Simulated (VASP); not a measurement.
# Ru (a cell with a defect) in VASP: a series of runs, part 2 of 2

VASP 6.6.1.

### Step 3. Single point, PBE

The input, INCAR:

```
PREC = Accurate ; ENCUT = 400
EDIFF = 1E-6 ; ISMEAR = -1
SIGMA = 0.5 ; LREAL = False
LASPH = True ; NELM = 120
ALGO = Normal ; ISIF = 2
LWAVE = False ; LCHARG = True
GGA = PE ; LELF = True
LVHAR = True ; NBANDS = 118
GGA_COMPAT = False
```

The input, KPOINTS:

```
regular mesh
0
Gamma
  4 4 2
```

The input, POSCAR:

```
Ru
1.0
    5.4830553700      0.0000000600      0.0000000000
   -2.7415277300      4.7484652100      0.0000000000
    0.0000000000      0.0000000000      8.7086425000
Ru
15
Direct
    0.1740869500      0.3347033029      0.1255317347
    0.3468702324      0.1665110608      0.3690916236
    0.3469483073      0.1665548644      0.8820111745
    0.1740092701      0.8365724111      0.1255412655
    0.3220982617      0.6564302028      0.3779137793
    0.1412995833      1.2000974503      0.6255664990
    0.3220643955      0.6564310452      0.8731892485
    0.6854876361      0.3475520796      0.1255482700
    0.8350212698      0.1632457890      0.3751999235
    0.6843900474      0.3400890367      0.6255691401
    0.8349977393      0.1632552658      0.8759099940
    0.6677809392      0.8325127773      0.1255356389
    0.8481218487      0.6791870229      0.3822160572
    0.6065189720      0.8007024997      0.6255505379
    0.8481170061      0.6792181908      0.8688986831
```

Potentials or basis: VASP PAW PBE potentials, release 64 (Ru_pv).

Launch:

```console
$ cat potpaw_PBE.64/Ru_pv/POTCAR > POTCAR
$ mpirun -np 1 vasp_std > vasp.out
```

OUTCAR:

```text
PREC = Accurate
   ENCUT = 400
   EDIFF = 1E-6
   ISMEAR = -1
   LREAL = False
   LASPH = True
   NELM = 120
   ISIF = 2
   GGA = PE

 ion  position               nearest neighbor table
   1  0.174  0.335  0.126-   3 2.67   2 2.67   7 2.68   5 2.68  11 2.71   9 2.71   8 2.71  12 2.72
                             4 2.73   4 2.75  12 2.76   8 2.77
   2  0.347  0.167  0.369-   6 2.55   4 2.64   8 2.66   1 2.67   9 2.69  13 2.71   5 2.73  10 2.75
                             5 2.76  13 2.78   9 2.80
   3  0.347  0.167  0.882-   6 2.55   4 2.64   8 2.66   1 2.67  11 2.69  15 2.71   7 2.73  10 2.75
                             7 2.76  15 2.78  11 2.80
   4  0.174  0.837  0.126-   3 2.64   2 2.64   8 2.68   7 2.70   5 2.70  12 2.72  15 2.72  13 2.72
                             1 2.73   1 2.75  12 2.76   8 2.80
   5  0.322  0.656  0.378-  14 2.54  13 2.66   1 2.68   9 2.69   4 2.70   2 2.73  12 2.74   2 2.76
                             9 2.80  13 2.82   6 3.07
   6  0.141  0.200  0.626-   3 2.55   2 2.55  14 2.64  10 2.68  11 2.70   9 2.70  10 2.96  14 2.99
                             7 3.07   5 3.07  15 3.26  13 3.26
   7  0.322  0.656  0.873-  14 2.54  15 2.66   1 2.68  11 2.69   4 2.70   3 2.73  12 2.74   3 2.76
[... 2635 lines left out ...]
  -------------------------------------------------------------------------------------
  Total       -7.0334121     -9.9171552     -7.5826021      0.4546035      0.0168197      0.0233817
  in kB      -49.6993023    -70.0763278    -53.5799734      3.2123064      0.1188512      0.1652188
  external PRESSURE =     -57.7852012 kB  Pullay stress =       0.0000000 kB

 VOLUME and BASIS-vectors are now :
 -----------------------------------------------------------------------------
  energy-cutoff  :      400.00
  volume of cell :      226.74
      direct lattice vectors                 reciprocal lattice vectors
     5.483055370  0.000000060  0.000000000     0.182380065  0.105297182  0.000000000
    -2.741527730  4.748465210  0.000000000    -0.000000002  0.210594360  0.000000000
     0.000000000  0.000000000  8.708642500     0.000000000  0.000000000  0.114828459

 POSITION                                       TOTAL-FORCE (eV/Angst)
 -----------------------------------------------------------------------------------
      0.03693      1.58933      1.09321        -0.001981     -0.064027      0.000750
      1.44541      0.79067      3.21429         0.023052     -0.091425      0.064453
      1.44572      0.79088      7.68112         0.021752     -0.093416     -0.064578
     -1.33938      3.97244      1.09329         0.005627     -0.106400      0.002028
     -0.03354      3.11704      3.29112         0.033843     -0.080560      0.022705
      0.22618      0.95016      5.44783        -0.292654      0.913627     -0.001146
     -0.03373      3.11704      7.60429         0.035318     -0.080019     -0.024460
      2.80574      1.65034      1.09335        -0.021194     -0.039260      0.001374
      4.13093      0.77517      3.26748        -0.038073     -0.075289     -0.065585
      2.82018      1.61490      5.44786        -0.007111     -0.078564     -0.002440
      4.13077      0.77521      7.62799        -0.037577     -0.076839      0.065008
      1.37912      3.95316      1.09325        -0.020037     -0.075415      0.000304
      2.78829      3.22510      3.32858         0.026003     -0.053499      0.000886
      1.13043      3.80211      5.44770         0.245776      0.053260      0.000392
      2.78818      3.22524      7.56693         0.027257     -0.052174      0.000309
 -----------------------------------------------------------------------------------
    total drift:                                0.001115     -0.000015     -0.000970

  FREE ENERGIE OF THE ION-ELECTRON SYSTEM (eV)
  ---------------------------------------------------
  free  energy   TOTEN  =      -141.5651980768 eV

  energy  without entropy=     -127.7251781235  energy(sigma->0) =     -134.64518810
```

stdout:

```text
POSCAR found type information on POSCAR Ru
 POSCAR found :  1 types and      15 ions
 scaLAPACK will be used
 LDA part: xc-table for (Slater+PW92), standard interpolation
 POSCAR, INCAR and KPOINTS ok, starting setup
 FFT: planning ... GRIDC
[... 16 lines left out ...]
|     the parameter NBANDS in file INCAR to ensure that the highest band      |
|     is unoccupied at all k-points. It is always recommended to include      |
|     a few unoccupied bands to accelerate the convergence of                 |
|     molecular-dynamics runs (even for insulators or semiconductors),        |
|     since the presence of unoccupied bands improves wavefunction            |
|     prediction and helps to suppress 'band-crossings'.                      |
|                                                                             |
 -----------------------------------------------------------------------------
```

It took 18 min on 1 thread of Intel Xeon Platinum 8488C (Sapphire Rapids), shared host; peak memory 0.42 GiB.

What came out:

* Free energy: -141.5652 eV
* Pressure: -5.8 GPa
* Largest force: 0.959 eV/Å
* Band gap on the k mesh: zero (bands 105 and 106 overlap by 1.07 eV)

Forces on the atoms (eV/Å):
```
Ru  -0.002 -0.064  0.001
Ru   0.023 -0.091  0.064
Ru   0.022 -0.093 -0.065
Ru   0.006 -0.106  0.002
Ru   0.034 -0.081  0.023
Ru  -0.293  0.914 -0.001
Ru   0.035 -0.080 -0.024
Ru  -0.021 -0.039  0.001
Ru  -0.038 -0.075 -0.066
Ru  -0.007 -0.079 -0.002
Ru  -0.038 -0.077  0.065
Ru  -0.020 -0.075  0.000
Ru   0.026 -0.053  0.001
Ru   0.246  0.053  0.000
Ru   0.027 -0.052  0.000
```

Stress tensor (GPa, compression positive):
```
-4.97  0.32  0.02
 0.32 -7.01  0.01
 0.02  0.01 -5.36
```

Caveat: the k points lie up to 0.36 Å⁻¹ apart, too coarse for converged energies and pressures of a metal; so wide a smearing shifts energies and pressures.

Follow-up:

There is a warning in the output of the VASP run above:

```
Your highest band is occupied at some k-points! Unless you are
performing a calculation for an insulator or semiconductor, without
unoccupied bands, you have included TOO FEW BANDS!! Please increase
the parameter NBANDS in file INCAR to ensure that the highest band
is unoccupied at all k-points. It is always recommended to include
a few unoccupied bands to accelerate the convergence of
molecular-dynamics runs (even for insulators or semiconductors),
since the presence of unoccupied bands improves wavefunction
prediction and helps to suppress 'band-crossings'.
```

With 118 bands the highest one wasn't always empty. A run without an empty band can't tell whether further states should be occupied, and if they should, its results are off.

So the calculation was run again with this line in the INCAR, all else as before:

```
NBANDS = 166
```

The warning no longer appears.

|  | first run | second run |
| --- | --- | --- |
| energy per atom, σ → 0 (eV) | -8.9763 | -8.9523 |
| pressure (GPa) | -5.78 | -4.59 |
| largest force on an atom, counting any that are held fixed (eV/Å) | 0.959 | 0.947 |

With the change the energy per atom rises by 0.0240 eV and the pressure rises by 1.19 GPa. As far as this setting goes, the second run's values are the better ones. The other settings and the input cell are as before, and weren't tested.

Both runs used VASP 6.6.1, the later one in a build with local bug fixes that don't change this comparison. The second took 24 min on one core of an Intel Xeon Platinum 8375C, on a shared host.
